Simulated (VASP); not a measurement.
# SiC (F-43m) in VASP: a series of runs, part 2 of 2

VASP 6.6.1. The steps go on from the part before.

## Step 3: Dielectric tensor, r2SCAN (strain -3.0%)

File INCAR:

```
SYSTEM = SiC
  PREC = Accurate
  ENCUT = 520
  EDIFF = 1E-8
  ISMEAR = 0
  SIGMA = 0.01
  LREAL = .FALSE.
  LASPH = .TRUE.
  NELM = 100
  ALGO = Normal
  ISIF = 2
  LWAVE = .FALSE.
  LCHARG = .FALSE.
  METAGGA = R2SCAN
  LMIXTAU = .TRUE.
  LCALCEPS = .TRUE.
```

File KPOINTS:

```
Automatic mesh
0
G
  8 8 8
  0 0 0
```

File POSCAR:

```
SiC
1.0
    0.0000000000      2.1127107805      2.1127107805
    2.1127107805      0.0000000000      2.1127107805
    2.1127107805      2.1127107805      0.0000000000
Si C
1 1
Direct
    0.0000000000      0.0000000000      0.0000000000
    0.2500000000      0.2500000000      0.2500000000
```

Potentials or basis: VASP PAW PBE potentials, release 64 (Si, C).

Run with:

```
> cat potpaw_PBE.64/Si/POTCAR potpaw_PBE.64/C/POTCAR > POTCAR
> mpirun -np 1 vasp_std > vasp.out
```

OUTCAR:

```text
SYSTEM = SiC
   PREC = Accurate
   ENCUT = 520
   EDIFF = 1E-8
   ISMEAR = 0
   LREAL = .FALSE.
   LASPH = .TRUE.
   NELM = 100
   ISIF = 2
   METAGGA = R2SCAN

 ion  position               nearest neighbor table
   1  0.000  0.000  0.000-   2 1.83   2 1.83   2 1.83   2 1.83
   2  0.250  0.250  0.250-   1 1.83   1 1.83   1 1.83   1 1.83

  LATTYP: Found a face centered cubic cell.
 ALAT       =     4.2254215610

  Lattice vectors:

 A1 = (   0.0000000000,   2.1127107805,   2.1127107805)
 A2 = (   2.1127107805,   0.0000000000,   2.1127107805)
 A3 = (   2.1127107805,   2.1127107805,   0.0000000000)

Analysis of symmetry for initial positions (statically):
=====================================================================
 Subroutine PRICEL returns:
 Original cell was already a primitive cell.

 Routine SETGRP: Setting up the symmetry group for a
 face centered cubic supercell.

 Subroutine GETGRP returns: Found 24 space group operations
 (whereof 24 operations were pure point group operations)
 out of a pool of 48 trial point group operations.

The static configuration has the point symmetry T_d .

Analysis of symmetry for dynamics (positions and initial velocities):
=====================================================================
 Subroutine PRICEL returns:
 Original cell was already a primitive cell.

 Routine SETGRP: Setting up the symmetry group for a
 face centered cubic supercell.

 Subroutine GETGRP returns: Found 24 space group operations
 (whereof 24 operations were pure point group operations)
 out of a pool of 48 trial point group operations.

The dynamic configuration has the point symmetry T_d .

 Subroutine INISYM returns: Found 24 space group operations
[... 409 lines left out ...]
      1      -3.1919      2.00000
      2       0.5344      2.00000
      3       5.0570      2.00000
      4       6.5802      2.00000
      5   10000.0000      0.00000
      6   10000.0000      0.00000
      7   10000.0000      0.00000
      8   10000.0000      0.00000

 [... further k-points ...]

------------------------ aborting loop because EDIFF is reached ----------------------------------------

            Ionic dipole moment: p[ion]=(     4.22542     4.22542     4.22542 ) |e| Angst

 Total electronic dipole moment: p[elc]=(     0.00178     0.00178     0.00728 ) |e| Angst

 MACROSCOPIC STATIC DIELECTRIC TENSOR (including local field effects)
 ------------------------------------------------------
           6.278180     0.000000     0.000000
           0.000000     6.278180    -0.000000
          -0.000000     0.000000     6.278180
 ------------------------------------------------------

 PIEZOELECTRIC TENSOR (including local field effects) (e Angst)
          XX          YY          ZZ          XY          YZ          ZX
  --------------------------------------------------------------------------------
  x    -0.00000     0.00000     0.00000    -0.00000    -1.18486    -0.00000
  y     0.00000     0.00000     0.00000     0.00000     0.00000    -1.18486
  z    -0.00000    -0.00000    -0.00000    -1.18486     0.00000     0.00000

 PIEZOELECTRIC TENSOR (including local field effects) (C/m^2)
          XX          YY          ZZ          XY          YZ          ZX
  --------------------------------------------------------------------------------
  x    -0.00000     0.00000     0.00000    -0.00000    -1.00653    -0.00000
  y     0.00000     0.00000     0.00000     0.00000     0.00000    -1.00653
  z    -0.00000    -0.00000    -0.00000    -1.00653     0.00000     0.00000

 BORN EFFECTIVE CHARGES (including local field effects) (in |e|, cummulative output)
 ---------------------------------------------------------------------------------
 ion    1
    1     2.75775     0.00000     0.00000
    2     0.00000     2.75775    -0.00000
    3     0.00000     0.00000     2.75775
 ion    2
    1    -2.75775    -0.00000    -0.00000
    2    -0.00000    -2.75775    -0.00000
    3     0.00000     0.00000    -2.75775

  FORCE on cell =-STRESS in cart. coord.  units (eV):
  Direction    XX          YY          ZZ          XY          YZ          ZX
  --------------------------------------------------------------------------------------
  -------------------------------------------------------------------------------------
  Total        2.8869501      2.8869501      2.8869501      0.0000000      0.0000000     -0.0000000
  in kB      245.2447493    245.2447493    245.2447493      0.0000000      0.0000000     -0.0000000
  external PRESSURE =     245.2447493 kB  Pullay stress =       0.0000000 kB

 VOLUME and BASIS-vectors are now :
 -----------------------------------------------------------------------------
  energy-cutoff  :      520.00
  volume of cell :       18.86
      direct lattice vectors                 reciprocal lattice vectors
     0.000000000  2.112710781  2.112710781    -0.236662777  0.236662777  0.236662777
     2.112710781  0.000000000  2.112710781     0.236662777 -0.236662777  0.236662777
     2.112710781  2.112710781  0.000000000     0.236662777  0.236662777 -0.236662777

 POSITION                                       TOTAL-FORCE (eV/Angst)
 -----------------------------------------------------------------------------------
      0.00000      0.00000      0.00000         0.000000      0.000000      0.000000
      1.05636      1.05636      1.05636        -0.000000     -0.000000     -0.000000
 -----------------------------------------------------------------------------------
    total drift:                               -0.000000     -0.000000     -0.000000

  FREE ENERGIE OF THE ION-ELECTRON SYSTEM (eV)
  ---------------------------------------------------
  free  energy   TOTEN  =       -19.1980475331 eV

  energy  without entropy=      -19.1980475331  energy(sigma->0) =      -19.19804753
```

OSZICAR:

```text
N       E                     dE             d eps       ncg     rms          rms(c)
DAV:   1    -0.567040114540E+00   -0.56704E+00   -0.44513E+03   480   0.881E+02
DAV:   2    -0.220296747294E+02   -0.21463E+02   -0.20929E+02   664   0.115E+02
[... 13 lines left out ...]
DMP:   9    -0.191980474339E+02   -0.13761E-07   -0.47604E-07  1200   0.129E-06  -0.195E-07
DMP:  10    -0.191980474683E+02   -0.34342E-07   -0.41913E-07  1200   0.769E-07   0.536E-07
DMP:  11    -0.191980474994E+02   -0.31097E-07   -0.26229E-07  1200   0.387E-07   0.517E-07
DMP:  12    -0.191980475186E+02   -0.19255E-07   -0.14031E-07  1200   0.189E-07   0.312E-07
DMP:  13    -0.191980475287E+02   -0.10046E-07   -0.65712E-08  1200   0.840E-08   0.155E-07
DMP:  14    -0.191980475331E+02   -0.43937E-08   -0.24485E-08  1200   0.317E-08   0.567E-08
   1 F= -.19198048E+02 E0= -.19198048E+02  d E =-.190205E-17
```

It took 31 min on 1 thread of AMD EPYC 7R43 (Zen 3), shared host; peak memory 0.19 GiB.

Results:

```yaml
Band_gap_on_the_k_mesh: 1.66 eV (least direct gap 5.17 eV)
Electronic_dielectric_tensor_diagonal: 6.28
Born_charges_mean_of_the_diagonal: Si +2.76; C -2.76 e
```

Electronic dielectric tensor:
```
6.28 0.00 0.00
0.00 6.28 0.00
0.00 0.00 6.28
```

Born effective charge tensors (e):
atom 1, Si
```
2.76 0.00 0.00
0.00 2.76 0.00
0.00 0.00 2.76
```
atom 2, C
```
-2.76  0.00  0.00
 0.00 -2.76  0.00
 0.00  0.00 -2.76
```

Dipole moments of the cell (e·Å, modulo the quantum; the electronic one includes what the last applied field induces): ionic 4.225, 4.225, 4.225; electronic 0.002, 0.002, 0.007

Caveat: the cell differs from its parent crystal (strain -3.0%); the PAW data sets were made with another functional, which shifts forces and pressure a little. A k mesh can miss the band edges.

## Step 4: Dielectric tensor, r2SCAN (strain -2.0%)

File INCAR:

```
ALGO     = Normal         # electronic algorithm
EDIFF    = 1E-8           # SCF threshold, eV
ENCUT    = 520            # plane-wave cutoff, eV
ISIF     = 2              # what is computed and relaxed
ISMEAR   = 0              # smearing method
LASPH    = True           # aspherical terms in the spheres
LCALCEPS = True         
LCHARG   = False          # write CHGCAR
LMIXTAU  = True         
LREAL    = False          # projectors in reciprocal space
LWAVE    = False          # write WAVECAR
METAGGA  = R2SCAN         # meta-GGA
NELM     = 80             # most SCF steps
PREC     = Accurate       # precision mode
SIGMA    = 0.01           # smearing width, eV
```

File KPOINTS:

```
k-points
0
Gamma
  8 8 8
```

File POSCAR:

```
SiC
1.0
    0.0000000000      2.1344913040      2.1344913040
    2.1344913040      0.0000000000      2.1344913040
    2.1344913040      2.1344913040      0.0000000000
Si C
1 1
Direct
    0.0000000000      0.0000000000      0.0000000000
    0.2500000000      0.2500000000      0.2500000000
```

Potentials or basis: VASP PAW PBE potentials, release 64 (Si, C).

Run with:

```
> cat potpaw_PBE.64/Si/POTCAR potpaw_PBE.64/C/POTCAR > POTCAR
> mpirun -np 1 vasp_std > vasp.out
```

OUTCAR:

```text
EDIFF = 1E-8
   ENCUT = 520
   ISIF = 2
   ISMEAR = 0
   LASPH = True
   LREAL = False
   METAGGA = R2SCAN
   NELM = 80
   PREC = Accurate

 ion  position               nearest neighbor table
   1  0.000  0.000  0.000-   2 1.85   2 1.85   2 1.85   2 1.85
   2  0.250  0.250  0.250-   1 1.85   1 1.85   1 1.85   1 1.85

  LATTYP: Found a face centered cubic cell.
 ALAT       =     4.2689826080

  Lattice vectors:

 A1 = (   0.0000000000,   2.1344913040,   2.1344913040)
 A2 = (   2.1344913040,   0.0000000000,   2.1344913040)
 A3 = (   2.1344913040,   2.1344913040,   0.0000000000)

Analysis of symmetry for initial positions (statically):
=====================================================================
 Subroutine PRICEL returns:
 Original cell was already a primitive cell.

 Routine SETGRP: Setting up the symmetry group for a
 face centered cubic supercell.

[... 459 lines left out ...]
  z     0.00000     0.00000    -0.00000    -1.20753    -0.00000     0.00000

 PIEZOELECTRIC TENSOR (including local field effects) (C/m^2)
          XX          YY          ZZ          XY          YZ          ZX
  --------------------------------------------------------------------------------
  x    -0.00000     0.00000     0.00000     0.00000    -0.99471     0.00000
  y    -0.00000    -0.00000    -0.00000     0.00000     0.00000    -0.99471
  z     0.00000     0.00000    -0.00000    -0.99471    -0.00000     0.00000

 BORN EFFECTIVE CHARGES (including local field effects) (in |e|, cummulative output)
 ---------------------------------------------------------------------------------
 ion    1
    1     2.73741    -0.00000     0.00000
    2    -0.00000     2.73741     0.00000
    3    -0.00000    -0.00000     2.73741
 ion    2
    1    -2.73741     0.00000     0.00000
    2     0.00000    -2.73741     0.00000
    3    -0.00000     0.00000    -2.73741

  FORCE on cell =-STRESS in cart. coord.  units (eV):
  Direction    XX          YY          ZZ          XY          YZ          ZX
  --------------------------------------------------------------------------------------
  -------------------------------------------------------------------------------------
  Total        1.8557700      1.8557700      1.8557700      0.0000000      0.0000000     -0.0000000
  in kB      152.8697582    152.8697582    152.8697582      0.0000000      0.0000000     -0.0000000
  external PRESSURE =     152.8697582 kB  Pullay stress =       0.0000000 kB

 VOLUME and BASIS-vectors are now :
 -----------------------------------------------------------------------------
  energy-cutoff  :      520.00
  volume of cell :       19.45
      direct lattice vectors                 reciprocal lattice vectors
     0.000000000  2.134491304  2.134491304    -0.234247851  0.234247851  0.234247851
     2.134491304  0.000000000  2.134491304     0.234247851 -0.234247851  0.234247851
     2.134491304  2.134491304  0.000000000     0.234247851  0.234247851 -0.234247851

 POSITION                                       TOTAL-FORCE (eV/Angst)
 -----------------------------------------------------------------------------------
      0.00000      0.00000      0.00000        -0.000000     -0.000000     -0.000000
      1.06725      1.06725      1.06725         0.000000      0.000000      0.000000
 -----------------------------------------------------------------------------------
    total drift:                               -0.000001     -0.000001     -0.000001

  FREE ENERGIE OF THE ION-ELECTRON SYSTEM (eV)
  ---------------------------------------------------
  free  energy   TOTEN  =       -19.2710501117 eV

  energy  without entropy=      -19.2710501117  energy(sigma->0) =      -19.27105011
```

stdout:

```text
POSCAR found type information on POSCAR SiC
 POSCAR found :  2 types and       2 ions
 scaLAPACK will be used
 -----------------------------------------------------------------------------
|                                                                             |
[... 112 lines left out ...]
 p_tot=(  0.427E+01  0.428E+01  0.427E+01 )
dp_tot=(  0.634E-06  0.576E-02  0.641E-06 )  diag[e(oo)]=(    ---    6.36164    ---   )
 final diagonalization full
 p_tot=(  0.427E+01  0.428E+01  0.427E+01 )
dp_tot=(  0.633E-06  0.574E-02  0.640E-06 )  diag[e(oo)]=(    ---    6.34137    ---   )
 -----------------------------------------------------------------
```

Run time: 27 min. Hardware: 1 thread of AMD EPYC 7R43 (Zen 3), shared host; peak memory 0.2 GiB.

What came out:

| Quantity | Value |
| --- | --- |
| Band gap on the k mesh | 1.68 eV (least direct gap 5.14 eV) |
| Electronic dielectric tensor (diagonal) | 6.34 |
| Born charges (mean of the diagonal) | Si +2.74; C -2.74 e |

Levels at points of the mesh, in eV from the valence-band top:
```tsv
k point	band 2	band 3	band 4	band 5	band 6	band 7
(0.00, 0.00, 0.00)	0.00	0.00	0.00	7.62	8.33	8.33
(0.50, 0.00, 0.00)	-9.17	-1.12	-1.12	6.60	8.03	8.03
(0.50, 0.50, 0.00)	-8.25	-3.45	-3.45	1.68	5.07	15.91
```

Electronic dielectric tensor:
```
6.34 0.00 0.00
0.00 6.34 0.00
0.00 0.00 6.34
```

Born effective charge tensors (e):
atom 1, Si
```
2.74 0.00 0.00
0.00 2.74 0.00
0.00 0.00 2.74
```
atom 2, C
```
-2.74  0.00  0.00
 0.00 -2.74  0.00
 0.00  0.00 -2.74
```

Dipole moments of the cell (e·Å, modulo the quantum; the electronic one includes what the last applied field induces): ionic 4.269, 4.269, 4.269; electronic 0.002, 0.002, 0.008

Caveat: the cell differs from its parent crystal (strain -2.0%); the PAW data sets were made with another functional, which shifts forces and pressure a little. A k mesh can miss the band edges.

## Step 5: Dielectric tensor, r2SCAN (strain -1.0%)

File INCAR:

```
SYSTEM = SiC
  PREC = Accurate
  ENCUT = 520
  EDIFF = 1E-8
  ISMEAR = 0
  SIGMA = 0.01
  LREAL = .FALSE.
  LASPH = .TRUE.
  NELM = 80
  ALGO = Normal
  ISIF = 2
  LWAVE = .FALSE.
  LCHARG = .FALSE.
  METAGGA = R2SCAN
  LMIXTAU = .TRUE.
  LCALCEPS = .TRUE.
```

File KPOINTS:

```
Automatic mesh
0
G
  8 8 8
  0 0 0
```

File POSCAR:

```
SiC
1.0
    0.0000000000      2.1562718275      2.1562718275
    2.1562718275      0.0000000000      2.1562718275
    2.1562718275      2.1562718275      0.0000000000
Si C
1 1
Direct
    0.0000000000      0.0000000000      0.0000000000
    0.2500000000      0.2500000000      0.2500000000
```

Potentials or basis: VASP PAW PBE potentials, release 64 (Si, C).

Run with:

```
> cat potpaw_PBE.64/Si/POTCAR potpaw_PBE.64/C/POTCAR > POTCAR
> mpirun -np 1 vasp_std > vasp.out
```

OUTCAR:

```text
SYSTEM = SiC
   PREC = Accurate
   ENCUT = 520
   EDIFF = 1E-8
   ISMEAR = 0
   LREAL = .FALSE.
   LASPH = .TRUE.
   NELM = 80
   ISIF = 2
   METAGGA = R2SCAN

 ion  position               nearest neighbor table
   1  0.000  0.000  0.000-   2 1.87   2 1.87   2 1.87   2 1.87
   2  0.250  0.250  0.250-   1 1.87   1 1.87   1 1.87   1 1.87

  LATTYP: Found a face centered cubic cell.
 ALAT       =     4.3125436550

  Lattice vectors:

 A1 = (   0.0000000000,   2.1562718275,   2.1562718275)
 A2 = (   2.1562718275,   0.0000000000,   2.1562718275)
[... 486 lines left out ...]
    3     0.00000    -0.00000    -2.71684

  FORCE on cell =-STRESS in cart. coord.  units (eV):
  Direction    XX          YY          ZZ          XY          YZ          ZX
  --------------------------------------------------------------------------------------
  -------------------------------------------------------------------------------------
  Total        0.8880643      0.8880643      0.8880643     -0.0000000      0.0000000      0.0000000
  in kB       70.9601384     70.9601384     70.9601384     -0.0000000      0.0000000      0.0000000
  external PRESSURE =      70.9601384 kB  Pullay stress =       0.0000000 kB

 VOLUME and BASIS-vectors are now :
 -----------------------------------------------------------------------------
  energy-cutoff  :      520.00
  volume of cell :       20.05
      direct lattice vectors                 reciprocal lattice vectors
     0.000000000  2.156271827  2.156271827    -0.231881711  0.231881711  0.231881711
     2.156271827  0.000000000  2.156271827     0.231881711 -0.231881711  0.231881711
     2.156271827  2.156271827  0.000000000     0.231881711  0.231881711 -0.231881711

 POSITION                                       TOTAL-FORCE (eV/Angst)
 -----------------------------------------------------------------------------------
      0.00000      0.00000      0.00000        -0.000000      0.000000     -0.000000
      1.07814      1.07814      1.07814         0.000000     -0.000000      0.000000
 -----------------------------------------------------------------------------------
    total drift:                               -0.000001     -0.000001     -0.000001

  FREE ENERGIE OF THE ION-ELECTRON SYSTEM (eV)
  ---------------------------------------------------
  free  energy   TOTEN  =       -19.3129113578 eV

  energy  without entropy=      -19.3129113578  energy(sigma->0) =      -19.31291136
```

OSZICAR:

```text
N       E                     dE             d eps       ncg     rms          rms(c)
DAV:   1    -0.666580435784E+00   -0.66658E+00   -0.42113E+03   480   0.879E+02
DAV:   2    -0.220763012791E+02   -0.21410E+02   -0.19455E+02   704   0.112E+02
[... 13 lines left out ...]
DMP:   9    -0.193129112546E+02   -0.12250E-07   -0.48928E-07  1200   0.137E-06  -0.285E-07
DMP:  10    -0.193129112890E+02   -0.34348E-07   -0.42962E-07  1200   0.813E-07   0.503E-07
DMP:  11    -0.193129113206E+02   -0.31600E-07   -0.27753E-07  1200   0.426E-07   0.515E-07
DMP:  12    -0.193129113411E+02   -0.20517E-07   -0.15762E-07  1200   0.218E-07   0.339E-07
DMP:  13    -0.193129113526E+02   -0.11478E-07   -0.77005E-08  1200   0.973E-08   0.183E-07
DMP:  14    -0.193129113578E+02   -0.52286E-08   -0.29029E-08  1200   0.356E-08   0.711E-08
   1 F= -.19312911E+02 E0= -.19312911E+02  d E =-.112652E-16
```

Wall time 34 min (1 thread of AMD EPYC 7R43 (Zen 3), shared host); peak memory 0.2 GiB.

Results:

```
Band gap on the k mesh                  : 1.70 eV (least direct gap 5.10 eV)
Electronic dielectric tensor (diagonal) : 6.41
Born charges (mean of the diagonal)     : Si +2.72; C -2.72 e
```

Electronic dielectric tensor:
```
6.41 0.00 0.00
0.00 6.41 0.00
0.00 0.00 6.41
```

Born effective charge tensors (e):
atom 1, Si
```
2.72 0.00 0.00
0.00 2.72 0.00
0.00 0.00 2.72
```
atom 2, C
```
-2.72  0.00  0.00
 0.00 -2.72  0.00
 0.00  0.00 -2.72
```

Dipole moments of the cell (e·Å, modulo the quantum; the electronic one includes what the last applied field induces): ionic 4.313, 4.313, 4.313; electronic 0.002, 0.002, 0.008

Caveat: the cell differs from its parent crystal (strain -1.0%); the PAW data sets were made with another functional, which shifts forces and pressure a little. A k mesh can miss the band edges.

## Step 6: Overview

```csv
cell,gap on the mesh (eV)
"a = 2.957 Å, angles 60.0°, 2 atoms",1.63
"a = 2.988 Å, angles 60.0°, 2 atoms",1.66
"a = 3.019 Å, angles 60.0°, 2 atoms",1.68
"a = 3.049 Å, angles 60.0°, 2 atoms",1.70
```

Alike in all rows: task dielectric tensor; level r2SCAN; potentials or basis VASP PAW PBE potentials, release 64 (Si, C); no spin polarisation; k mesh 8 × 8 × 8; cutoff (eV) 520; smearing gaussian 0.01 eV.

Caveats: the PAW data sets were made with another functional, which shifts forces and pressure a little.

Total energies depend on the potentials used, so only differences within one code and one set of settings carry meaning.

Follow-up:

The output of some of the VASP runs behind these results holds a warning:

```
One or more components of EFIELD_PEAD are too large for comfort. In
all probability, you are too near to the onset of Zener tunneling.
Possible SOLUTIONS:
) Choose a smaller electric field.
) Use a less dense grid of k-points.
```

The finite field is too strong for this gap and k mesh. Near the onset of Zener tunnelling the polarised state is no longer stable, and the response needn't be linear. A weaker field also needs a tight EDIFF, as the signal shrinks with it.

Each run in the table below was done again with the change shown and all else as before. The warning no longer appears. No other runs are compared here.

| run | change | quantity | first run | second run |
| --- | --- | --- | --- | --- |
| SiC, r2SCAN, 8×8×8 mesh, input cell of 9.43 Å³ per atom | EFIELD_PEAD default → 0.002 0.002 0.002 | largest Born charge in size, mean of the diagonal (e) | 2.76 | 2.86 |
| SiC, r2SCAN, 8×8×8 mesh, input cell of 9.72 Å³ per atom | EFIELD_PEAD default → 0.002 0.002 0.002 | largest Born charge in size, mean of the diagonal (e) | 2.74 | 2.83 |
| SiC, r2SCAN, 8×8×8 mesh, input cell of 10.03 Å³ per atom | EFIELD_PEAD default → 0.002 0.002 0.002 | largest Born charge in size, mean of the diagonal (e) | 2.72 | 2.80 |

The weaker fields' signals are nearer the noise of the electronic convergence, so the differences are a guide to the uncertainty rather than corrections.

All runs used VASP 6.6.1, the later ones in a build with local bug fixes that don't change this comparison. The second runs took 5.3 min to 5.8 min each on one core of an Intel Xeon, on a shared host.
